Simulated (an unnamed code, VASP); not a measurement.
# Cross-check of WS2 between VASP and the unnamed code

Wanted: the spread between two codes on one cell, functional and k mesh. The cell is taken from a series of runs on this material, whose earlier steps may have relaxed, scaled, displaced or heated it; both programs get it as it stands.

Program: the unnamed code. Level of theory: plane waves, with VASP 6.6.1 beside it; PBEsol. Results are calculated unless marked as measured.

## 1. The starting structure

The cell holds 3 atoms: 1 W and 2 S. Its edges and angles: a = 3.146 Å, b = 3.241 Å, c = 30.000 Å, α = 90.0°, β = 90.0°, γ = 119.0°. Vacuum lies along c.

As a file:

```xyz
3
Lattice="3.1458 0.0000 0.0000 -1.5729 2.8334 0.0000 0.0000 0.0000 30.0000" Properties=species:S:1:pos:R:3
W     0.0000    1.8968   10.0000
S     1.5729    0.9405   11.5442
S     1.5729    0.9405    8.4558
```

## 2. VASP: zone-centre phonons, PBEsol, pair 1

Second derivatives magnify differences that forces hide, and they need a tight electronic threshold.

Lines of VASP's logs that name or quote its potential files are left out.

INCAR

```
SYSTEM = WS2
PREC = Accurate
ENCUT = 600
EDIFF = 1E-08
NELM = 120
ISMEAR = 0
SIGMA = 0.01
LREAL = .FALSE.
ALGO = Normal
GGA = PS
NBANDS = 15
LASPH = .TRUE.
LORBIT = 11
LWAVE = .FALSE.
LCHARG = .FALSE.
ISIF = 2
LDIPOL = .TRUE.
IDIPOL = 3
DIPOL = 0.5 0.5 0.333
LVHAR = .TRUE.
IBRION = 8
GGA_COMPAT = .FALSE.
EFERMI = MIDGAP
NELMDL = -8
KPAR = 2
```

POSCAR

```
WS2
1.0
    3.1458467052      0.0000000000      0.0000000000
   -1.5729233526      2.8333584895      0.0000000000
    0.0000000000      0.0000000000     30.0000000000
W S
1 2
Direct
    0.3347291761      0.6694583521      0.3333333333
    0.6659687453      0.3319374905      0.3848050449
    0.6659687453      0.3319374905      0.2818616218
```

KPOINTS

```
Automatic mesh
0
Gamma
12 12 1
0 0 0
```

The projector-augmented-wave data sets are W and S (PBE family, release 64).

Launch:

```sh
mpirun -np 2 vasp_std
```

Numbers of over 12 decimals in the logs are rounded to 6 here.

Output:

```text
[banner, memory and clock lines left out]
running    2 mpi-ranks, on    1 nodes
 distrk:  each k-point on    1 cores,    2 groups
 distr:  one band on    1 cores,    1 groups

 POSCAR found type information on POSCAR W S
 POSCAR found :  2 types and       3 ions
|                                                                             |
|               ----> ADVICE to this user running VASP <----                  |
|                                                                             |
|     You enforced a specific xc type in the INCAR file but a different       |
|     [... a line on the potential file left out ...]
|     I HOPE YOU KNOW WHAT YOU ARE DOING!                                     |
|                                                                             |

 LDA part: xc-table for (Slater+PW92), standard interpolation
 POSCAR, INCAR and KPOINTS ok, starting setup
 FFT: planning ... GRIDC
 FFT: planning ... GRID_SOFT
 FFT: planning ... GRID
 WAVECAR not read
 entering main loop
       N       E                     dE             d eps       ncg     rms          rms(c)
DAV:   1     0.145484163896E+03    0.14548E+03   -0.61021E+03  1290   0.946E+02
DAV:   2    -0.690380411904E+01   -0.15239E+03   -0.14162E+03  2210   0.164E+02
DAV:   3    -0.262250512782E+02   -0.19321E+02   -0.19116E+02  1808   0.746E+01
DAV:   4    -0.266516131591E+02   -0.42656E+00   -0.42412E+00  1727   0.138E+01
DAV:   5    -0.266623562898E+02   -0.10743E-01   -0.10739E-01  1811   0.210E+00
DAV:   6    -0.266627914862E+02   -0.43520E-03   -0.43517E-03  1782   0.437E-01
DAV:   7    -0.266628097739E+02   -0.18288E-04   -0.18286E-04  1891   0.810E-02
DAV:   8    -0.266628106317E+02   -0.85781E-06   -0.85777E-06  1836   0.168E-02    0.277E+01
DAV:   9    -0.254603515756E+02    0.12025E+01   -0.32958E+00  1942   0.130E+01    0.119E+01
DAV:  10    -0.253163609033E+02    0.14399E+00   -0.10045E+00  1696   0.801E+00    0.587E+00
DAV:  11    -0.252475366850E+02    0.68824E-01   -0.14385E-01  1703   0.324E+00    0.904E-01
DAV:  12    -0.252460802471E+02    0.14564E-02   -0.25503E-02  1843   0.110E+00    0.422E-01
DAV:  13    -0.252445503274E+02    0.15299E-02   -0.60910E-03  1780   0.561E-01    0.164E-01
DAV:  14    -0.252444823197E+02    0.68008E-04   -0.49556E-04  1773   0.182E-01    0.604E-02
[...]
DAV:  23    -0.252447456877E+02   -0.70758E-05   -0.17501E-07  1682   0.126E-03    0.277E-04
DAV:  24    -0.252447493586E+02   -0.36708E-05   -0.10315E-07  1682   0.830E-04    0.275E-04
DAV:  25    -0.252447511262E+02   -0.17676E-05   -0.32787E-08  1566   0.471E-04    0.131E-04
DAV:  26    -0.252447517752E+02   -0.64899E-06   -0.69808E-09  1495   0.234E-04    0.110E-04
DAV:  27    -0.252447520255E+02   -0.25034E-06   -0.93019E-10  1387   0.149E-04    0.636E-05
DAV:  28    -0.252447521006E+02   -0.75113E-07    0.36470E-10  1338   0.729E-05    0.311E-05
DAV:  29    -0.252447521260E+02   -0.25328E-07    0.72105E-10  1317   0.489E-05    0.153E-05
DAV:  30    -0.252447521350E+02   -0.90663E-08    0.82041E-10  1233   0.315E-05
   1 F= -.25244752E+02 E0= -.25244752E+02  d E =0.000000E+00
 Linear response reoptimize wavefunctions to high precision
DAV:   1    -0.252447521361E+02   -0.10377E-08    0.86887E-10  1387   0.131E-05
DAV:   2    -0.252447521360E+02    0.14552E-10    0.87210E-10  1373   0.535E-06
 Linear response DOF=           6
 Linear response progress:
  Degree of freedom:   1/  6
       N       E                     dE             d eps       ncg     rms          rms(c)
RMM:   1    -0.114614706039E+00   -0.11461E+00   -0.10891E-01  4236   0.179E+00
RMM:   2    -0.109425165312E+00    0.51895E-02   -0.32609E-03  3507   0.366E-01    0.192E-01
RMM:   3    -0.108808914093E+00    0.61625E-03   -0.33379E-04  3482   0.105E-01    0.114E-01
RMM:   4    -0.108604564912E+00    0.20435E-03   -0.40195E-04  3443   0.124E-01    0.154E-02
RMM:   5    -0.108646090735E+00   -0.41526E-04   -0.11311E-05  3842   0.177E-02    0.367E-03
RMM:   6    -0.108653283357E+00   -0.71926E-05   -0.88957E-07  3811   0.327E-03    0.628E-04
RMM:   7    -0.108651228464E+00    0.20549E-05    0.24722E-07  3984   0.809E-04    0.224E-04
RMM:   8    -0.108650159358E+00    0.10691E-05   -0.86380E-09  3940   0.264E-04    0.693E-05
RMM:   9    -0.108649914741E+00    0.24462E-06    0.14641E-08  4103   0.898E-05    0.287E-05
RMM:  10    -0.108649960567E+00   -0.45825E-07    0.18207E-08  3977   0.535E-05    0.400E-06
RMM:  11    -0.108649974581E+00   -0.14014E-07   -0.18510E-09  4267   0.261E-05    0.212E-06
RMM:  12    -0.108649980832E+00   -0.62513E-08    0.43910E-09  3963   0.216E-05    0.553E-07
 first order change of Fermi-energy   0.51973E-03
 force on displaced ion       1 direction 1 : -21.888  -0.012   0.000
 Linear response progress:
  Degree of freedom:   2/  6
       N       E                     dE             d eps       ncg     rms          rms(c)
RMM:   1    -0.113299537673E+00   -0.11330E+00   -0.10195E-01  2441   0.177E+00
RMM:   2    -0.108596944367E+00    0.47026E-02   -0.34110E-03  2040   0.367E-01    0.191E-01
RMM:   3    -0.108053198344E+00    0.54375E-03   -0.32763E-04  2019   0.987E-02    0.114E-01
RMM:   4    -0.107892191491E+00    0.16101E-03   -0.38444E-04  2047   0.116E-01    0.144E-02
RMM:   5    -0.107923116119E+00   -0.30925E-04   -0.67158E-06  2280   0.171E-02    0.492E-03
[...]
RMM:   9    -0.143042917376E+00   -0.77951E-05   -0.16158E-07  2216   0.208E-03    0.132E-03
RMM:  10    -0.143060664809E+00   -0.17747E-04   -0.13584E-06  2375   0.286E-03    0.664E-04
RMM:  11    -0.143068557787E+00   -0.78930E-05   -0.10082E-07  2343   0.128E-03    0.405E-04
[... 4 lines left out ...]
RMM:  16    -0.143069616113E+00    0.19991E-05   -0.12046E-07  2603   0.262E-04    0.513E-05
RMM:  17    -0.143069410414E+00    0.20570E-06   -0.11135E-07  2464   0.591E-05    0.347E-05
RMM:  18    -0.143068582793E+00    0.82762E-06   -0.24001E-08  2511   0.829E-05    0.144E-05
RMM:  19    -0.143068506494E+00    0.76299E-07    0.46020E-09  2456   0.407E-05    0.109E-05
RMM:  20    -0.143068443806E+00    0.62688E-07    0.71011E-09  2450   0.365E-05    0.396E-06
RMM:  21    -0.143068427177E+00    0.16629E-07    0.24957E-08  2424   0.287E-05    0.575E-06
RMM:  22    -0.143068439405E+00   -0.12228E-07    0.38287E-09  2136   0.254E-05    0.171E-06
RMM:  23    -0.143068461955E+00   -0.22550E-07   -0.33468E-09  2332   0.260E-05    0.154E-06
RMM:  24    -0.143068469558E+00   -0.76036E-08   -0.15110E-09  1925   0.244E-05    0.134E-06
 first order change of Fermi-energy   0.21364E+00
 force on displaced ion       1 direction 3 :  -0.000  -0.001 -28.738
 Linear response progress:
  Degree of freedom:   4/  6
       N       E                     dE             d eps       ncg     rms          rms(c)
RMM:   1    -0.935579527209E-01   -0.93558E-01    0.58316E-03  5305   0.208E+00
RMM:   2    -0.921550183715E-01    0.14029E-02   -0.23369E-03  3594   0.385E-01    0.129E-01
RMM:   3    -0.923429483449E-01   -0.18793E-03   -0.11255E-04  3655   0.689E-02    0.749E-02
RMM:   4    -0.926092731758E-01   -0.26632E-03   -0.72903E-05  3777   0.447E-02    0.135E-02
RMM:   5    -0.925527623964E-01    0.56511E-04   -0.46122E-06  3971   0.107E-02    0.503E-03
RMM:   6    -0.925308854654E-01    0.21877E-04   -0.48049E-07  3967   0.329E-03    0.229E-03
RMM:   7    -0.925403382040E-01   -0.94527E-05    0.10465E-07  3923   0.137E-03    0.562E-04
RMM:   8    -0.925394164872E-01    0.92172E-06   -0.23495E-08  4073   0.343E-04    0.136E-04
RMM:   9    -0.925388751026E-01    0.54138E-06   -0.30966E-08  4154   0.125E-04    0.822E-05
RMM:  10    -0.925388746624E-01    0.44011E-09   -0.15064E-08  4144   0.697E-05    0.511E-06
 first order change of Fermi-energy  -0.25504E-03
 force on displaced ion       2 direction 1 : -10.607  -0.002   0.000
 Linear response progress:
  Degree of freedom:   5/  6
       N       E                     dE             d eps       ncg     rms          rms(c)
RMM:   1    -0.954307513375E-01   -0.95431E-01    0.63462E-03  3072   0.209E+00
RMM:   2    -0.937429802717E-01    0.16878E-02   -0.24701E-03  2083   0.393E-01    0.133E-01
RMM:   3    -0.939370400811E-01   -0.19406E-03   -0.12566E-04  2111   0.719E-02    0.768E-02
RMM:   4    -0.942103660118E-01   -0.27333E-03   -0.77545E-05  2199   0.465E-02    0.147E-02
RMM:   5    -0.941646818050E-01    0.45684E-04   -0.42311E-06  2330   0.113E-02    0.726E-03
RMM:   6    -0.941305761280E-01    0.34106E-04   -0.97015E-07  2233   0.525E-03    0.247E-03
RMM:   7    -0.941310216168E-01   -0.44549E-06   -0.31963E-08  2362   0.997E-04    0.165E-03
RMM:   8    -0.941406788962E-01   -0.96573E-05   -0.78823E-08  2131   0.126E-03    0.407E-04
RMM:   9    -0.941400656853E-01    0.61321E-06   -0.52609E-09  2406   0.315E-04    0.186E-04
RMM:  10    -0.941394643082E-01    0.60138E-06   -0.18432E-08  2350   0.980E-05    0.926E-05
RMM:  11    -0.941393690581E-01    0.95250E-07   -0.19800E-07  2365   0.717E-05    0.198E-05
RMM:  12    -0.941393685314E-01    0.52678E-09   -0.81016E-08  2554   0.492E-05    0.107E-05
 first order change of Fermi-energy  -0.32779E-01
 force on displaced ion       2 direction 2 :   0.000 -10.083   0.675
 Linear response progress:
  Degree of freedom:   6/  6
       N       E                     dE             d eps       ncg     rms          rms(c)
RMM:   1    -0.187598326935E+00   -0.18760E+00   -0.89546E-02  3644   0.247E+00
RMM:   2    -0.151354256939E+00    0.36244E-01   -0.16419E-02  2180   0.801E-01    0.383E-01
RMM:   3    -0.146646991125E+00    0.47073E-02   -0.13298E-02  2317   0.427E-01    0.282E-01
RMM:   4    -0.146053077393E+00    0.59391E-03   -0.90799E-04  2111   0.154E-01    0.165E-01
RMM:   5    -0.146277993212E+00   -0.22492E-03   -0.23239E-04  2231   0.757E-02    0.394E-02
RMM:   6    -0.146466860000E+00   -0.18887E-03   -0.14017E-05  2232   0.188E-02    0.118E-02
RMM:   7    -0.146533767017E+00   -0.66907E-04   -0.25139E-06  2193   0.858E-03    0.529E-03
RMM:   8    -0.146592743658E+00   -0.58977E-04   -0.72539E-07  2203   0.442E-03    0.254E-03
RMM:   9    -0.146645033901E+00   -0.52290E-04   -0.12941E-06  2240   0.420E-03    0.161E-03
RMM:  10    -0.146709870440E+00   -0.64837E-04   -0.16850E-06  2370   0.422E-03    0.957E-04
RMM:  11    -0.146734806286E+00   -0.24936E-04   -0.55455E-07  2484   0.243E-03    0.311E-04
RMM:  12    -0.146740098942E+00   -0.52927E-05   -0.87846E-07  2458   0.125E-03    0.177E-04
RMM:  13    -0.146744824779E+00   -0.47258E-05   -0.11610E-06  2489   0.111E-03    0.149E-04
RMM:  14    -0.146742593522E+00    0.22313E-05   -0.63926E-07  2512   0.540E-04    0.629E-05
[...]
RMM:  19    -0.146738618136E+00    0.14636E-06   -0.10190E-07  2365   0.530E-05    0.455E-06
RMM:  20    -0.146738582829E+00    0.35306E-07   -0.67647E-08  2318   0.440E-05    0.141E-06
RMM:  21    -0.146738636071E+00   -0.53242E-07    0.27282E-08  2279   0.413E-05    0.159E-06
RMM:  22    -0.146738671665E+00   -0.35593E-07    0.20833E-08  2255   0.388E-05    0.119E-06
RMM:  23    -0.146738744806E+00   -0.73142E-07    0.82640E-09  2244   0.384E-05    0.934E-07
RMM:  24    -0.146738785979E+00   -0.41173E-07    0.23277E-09  2112   0.376E-05    0.639E-07
RMM:  25    -0.146738813317E+00   -0.27338E-07    0.43924E-09  2260   0.378E-05    0.142E-07
RMM:  26    -0.146738822415E+00   -0.90977E-08    0.81963E-09  2097   0.373E-05    0.920E-08
 first order change of Fermi-energy   0.52212E+00
 force on displaced ion       2 direction 3 :   0.000   0.679 -20.074
 Linear response finished
```

Parts of OUTCAR (step 2):

```text
ion  position               nearest neighbor table
   1  0.335  0.669  0.333-   3 2.40   3 2.40   2 2.40   2 2.40   3 2.43   2 2.43
   2  0.666  0.332  0.385-   1 2.40   1 2.40   1 2.43
   3  0.666  0.332  0.282-   1 2.40   1 2.40   1 2.43

  LATTYP: Found a base centered orthorhombic cell.
 ALAT       =     3.1458467052
 B/A-ratio  =     1.8013328398
 C/A-ratio  =     9.5363833051

 Subroutine GETGRP returns: Found  4 space group operations
 (whereof  2 operations were pure point group operations)

The static configuration has the point symmetry C_1h.
 The point group associated with its full space group is C_2v.

 Found     43 irreducible k-points:

   k-points           NKPTS =     43   k-points in BZ     NKDIM =     43   number of bands    NBANDS=     15

   dimension x,y,z NGX =    28 NGY =   28 NGZ =  240
   dimension x,y,z NGXF=    56 NGYF=   56 NGZF=  480

   ENCUT  =  600.0 eV  44.10 Ry    6.64 a.u.   6.28  6.47 59.92*2*pi/ulx,y,z

   NELECT =      18.0000    total number of electrons

 k-points in reciprocal lattice and weights: Automatic mesh
   0.00000000  0.00000000  0.00000000       0.007
   0.08333333  0.00000000  0.00000000       0.028
   0.16666667  0.00000000  0.00000000       0.028
   0.25000000  0.00000000  0.00000000       0.028
   0.33333333  0.00000000  0.00000000       0.028
   0.41666667 -0.00000000  0.00000000       0.028
   0.50000000  0.00000000  0.00000000       0.014
   0.00000000  0.08333333  0.00000000       0.014
   0.08333333  0.08333333  0.00000000       0.028
[...]
0.16666667  0.41666667  0.00000000       0.014
   0.00000000  0.50000000  0.00000000       0.007

 dipolmoment           0.000000      0.000000      0.000000 electrons x Angstroem

 average (electrostatic) potential at core
       1 -48.8747       2 -94.9089       3 -94.9089

  Total       -0.7983962     -3.1738222     -0.1051396      0.0000000      0.0000000      0.0000000
  in kB       -4.7837526    -19.0165983     -0.6299653      0.0000000      0.0000000      0.0000000
  external PRESSURE =      -8.1434387 kB  Pullay stress =       0.0000000 kB

  energy-cutoff  :      600.00
  volume of cell :      267.40
      direct lattice vectors                 reciprocal lattice vectors
     3.145846705  0.000000000  0.000000000     0.317879444  0.176469021  0.000000000
    -1.572923353  2.833358490  0.000000000     0.000000000  0.352938043  0.000000000
     0.000000000  0.000000000 30.000000000     0.000000000  0.000000000  0.033333333

 POSITION                                       TOTAL-FORCE (eV/Angst)
 -----------------------------------------------------------------------------------
      0.00000      1.89682     10.00000        -0.000000      0.003016      0.000000
      1.57292      0.94050     11.54415         0.000000     -0.001508     -0.031453
      1.57292      0.94050      8.45585         0.000000     -0.001508      0.031453
 -----------------------------------------------------------------------------------
    total drift:                               -0.000000     -0.000266     -0.000001

 Eigenvectors and eigenvalues of the dynamical matrix
 ----------------------------------------------------

   1 f  =   13.741666 THz    86.341434 2PiTHz  458.372638 cm-1    56.830938 meV
             X         Y         Z           dx          dy          dz
      0.000000  1.896816 10.000000     0.000000    0.000000   -0.453029
      1.572923  0.940498 11.544151    -0.000000   -0.041923    0.628987
      1.572923  0.940498  8.455849    -0.000000    0.041923    0.628987

   2 f  =   12.531784 THz    78.739520 2PiTHz  418.015312 cm-1    51.827270 meV
             X         Y         Z           dx          dy          dz
      0.000000  1.896816 10.000000     0.000000    0.051832   -0.000000
      1.572923  0.940498 11.544151    -0.000000   -0.062033    0.703426
      1.572923  0.940498  8.455849    -0.000000   -0.062033   -0.703426

   3 f  =   10.606911 THz    66.645187 2PiTHz  353.808466 cm-1    43.866639 meV
             X         Y         Z           dx          dy          dz
      0.000000  1.896816 10.000000     0.508550    0.000000    0.000000
      1.572923  0.940498 11.544151    -0.608842   -0.000000   -0.000000
      1.572923  0.940498  8.455849    -0.608842   -0.000000    0.000000

   4 f  =   10.293681 THz    64.677104 2PiTHz  343.360234 cm-1    42.571224 meV
             X         Y         Z           dx          dy          dz
      0.000000  1.896816 10.000000    -0.000000    0.505873   -0.000000
      1.572923  0.940498 11.544151     0.000000   -0.605685   -0.072051
      1.572923  0.940498  8.455849     0.000000   -0.605685    0.072051

   5 f  =    8.847187 THz    55.588515 2PiTHz  295.110391 cm-1    36.589009 meV
             X         Y         Z           dx          dy          dz
      0.000000  1.896816 10.000000    -0.000000    0.000000   -0.000000
      1.572923  0.940498 11.544151    -0.707107   -0.000000    0.000000
      1.572923  0.940498  8.455849     0.707107    0.000000   -0.000000

   6 f  =    8.622616 THz    54.177494 2PiTHz  287.619512 cm-1    35.660259 meV
             X         Y         Z           dx          dy          dz
      0.000000  1.896816 10.000000    -0.000000   -0.000000   -0.022245
      1.572923  0.940498 11.544151    -0.000000    0.705853    0.039036
      1.572923  0.940498  8.455849     0.000000   -0.705853    0.039036

   7 f/i=    0.000088 THz     0.000550 2PiTHz    0.002919 cm-1     0.000362 meV
             X         Y         Z           dx          dy          dz
      0.000000  1.896816 10.000000     0.861033    0.000000   -0.000000
      1.572923  0.940498 11.544151     0.359599    0.000000   -0.000000
      1.572923  0.940498  8.455849     0.359599    0.000000    0.000000

   8 f/i=    0.000337 THz     0.002114 2PiTHz    0.011225 cm-1     0.001392 meV
             X         Y         Z           dx          dy          dz
      0.000000  1.896816 10.000000     0.000000   -0.861049   -0.000000
      1.572923  0.940498 11.544151     0.000000   -0.359579    0.000013
      1.572923  0.940498  8.455849     0.000000   -0.359579   -0.000013

   9 f/i=    0.861053 THz     5.410157 2PiTHz   28.721647 cm-1     3.561029 meV
             X         Y         Z           dx          dy          dz
      0.000000  1.896816 10.000000    -0.000000    0.000000   -0.891218
      1.572923  0.940498 11.544151    -0.000000    0.003692   -0.320705
      1.572923  0.940498  8.455849    -0.000000   -0.003692   -0.320705

 ELASTIC MODULI CONTR FROM IONIC RELAXATION (kBar)
 Direction    XX          YY          ZZ          XY          YZ          ZX
 --------------------------------------------------------------------------------
 XX         -82.4674    -69.1375   -205.6300      0.0000     -0.0000     -0.0000
 YY         -69.1375    -87.8711   -217.1285      0.0000      0.0000     -0.0000
 ZZ        -205.6300   -217.1285   -579.6463      0.0000     -0.0000     -0.0000
 XY           0.0000      0.0000      0.0000     -9.1032      0.0000      0.0000
 YZ          -0.0000      0.0000     -0.0000      0.0000   -293.1999      0.0000
 ZX          -0.0000     -0.0000     -0.0000      0.0000      0.0000   -268.6248
 --------------------------------------------------------------------------------

 vacuum level on the upper side and lower side of the slab         2.279         2.279
```

This run has no spin polarisation, so a moment on W, if there is one, isn't seen. The gap is read on the k-mesh alone, so it is an upper bound where the band edges lie off the mesh. Energies printed during the response cycles are not total energies of the cell. The PAW data sets were made with PBE, which is usual practice but a small mismatch for other functionals. The data set W keeps the semicore shell frozen, which is cheaper and a little less accurate.

## Correction: the dipole correction in a response run

The input of VASP's phonon run in step 2 combines linear response (IBRION = 8) with the dipole correction (LDIPOL). VASP doesn't warn of that, but in this version the combination can spoil the modes that move atoms along the normal. The modes show it: a free slab can be moved in any direction at no cost, so three of them must be zero, yet only two lie within 10 cm⁻¹ of zero.

The rerun leaves the dipole correction out. Changes to INCAR:

```diff
-LDIPOL = .TRUE.
-IDIPOL = 3
-DIPOL = 0.5 0.5 0.333
-LVHAR = .TRUE.
-KPAR = 2
+KPAR = 8
```

KPAR shares the k points among the ranks. Before and after:

| run | LDIPOL |
| --- | --- |
| first run | on |
| rerun | off |
| finite displacements | on |

The modes in cm⁻¹, with imaginary ones negative and each column sorted, so that a row need not be the same vibration throughout:

| no. | first run | rerun | finite displacements |
| --- | --- | --- | --- |
| 1 | -28.7 | 0.0 | 0.0 |
| 2 | 0.0 | 0.0 | 0.0 |
| 3 | 0.0 | 0.0 | 0.0 |
| 4 | 287.6 | 287.4 | 287.4 |
| 5 | 295.1 | 295.1 | 295.1 |
| 6 | 343.4 | 343.4 | 343.3 |
| 7 | 353.8 | 353.8 | 353.8 |
| 8 | 418.0 | 417.4 | 417.4 |
| 9 | 458.4 | 430.0 | 430.0 |

Finite displacements (IBRION = 6) are an independent check, and do work with the dipole correction. Row by row, the rerun and that check differ by at most 0.1 cm⁻¹. The first run was on 2 MPI ranks of AMD EPYC 7R43 (Zen 3), shared host. The new runs used another build of VASP 6.6.1, on 8 MPI ranks of AMD EPYC (Zen 3) in a virtual machine, shared host.

Row by row, the first run and the rerun differ most at no. 1 (-28.7 against 0.0 cm⁻¹) and no. 9 (458.4 against 430.0 cm⁻¹). These values supersede the first ones. Other numbers and conclusions above still rest on the first settings, and may be off too.

(Part 1 of 3 ends here.)

[Lines on the potential files, build, host, timing and source positions are cut from VASP's logs without a mark.]

[Logs are printed without paths, hosts, clocks, repeated set-up lines and the standing remarks that a program may print on its own settings, such as how far it seeks lower states.]

[Hosts, paths, dates, database ids (printed as entryN), source tags and the programs' standing remarks are cut or masked in the printed files.]

[VASP runs that did not converge can be left out without a line of their own.]
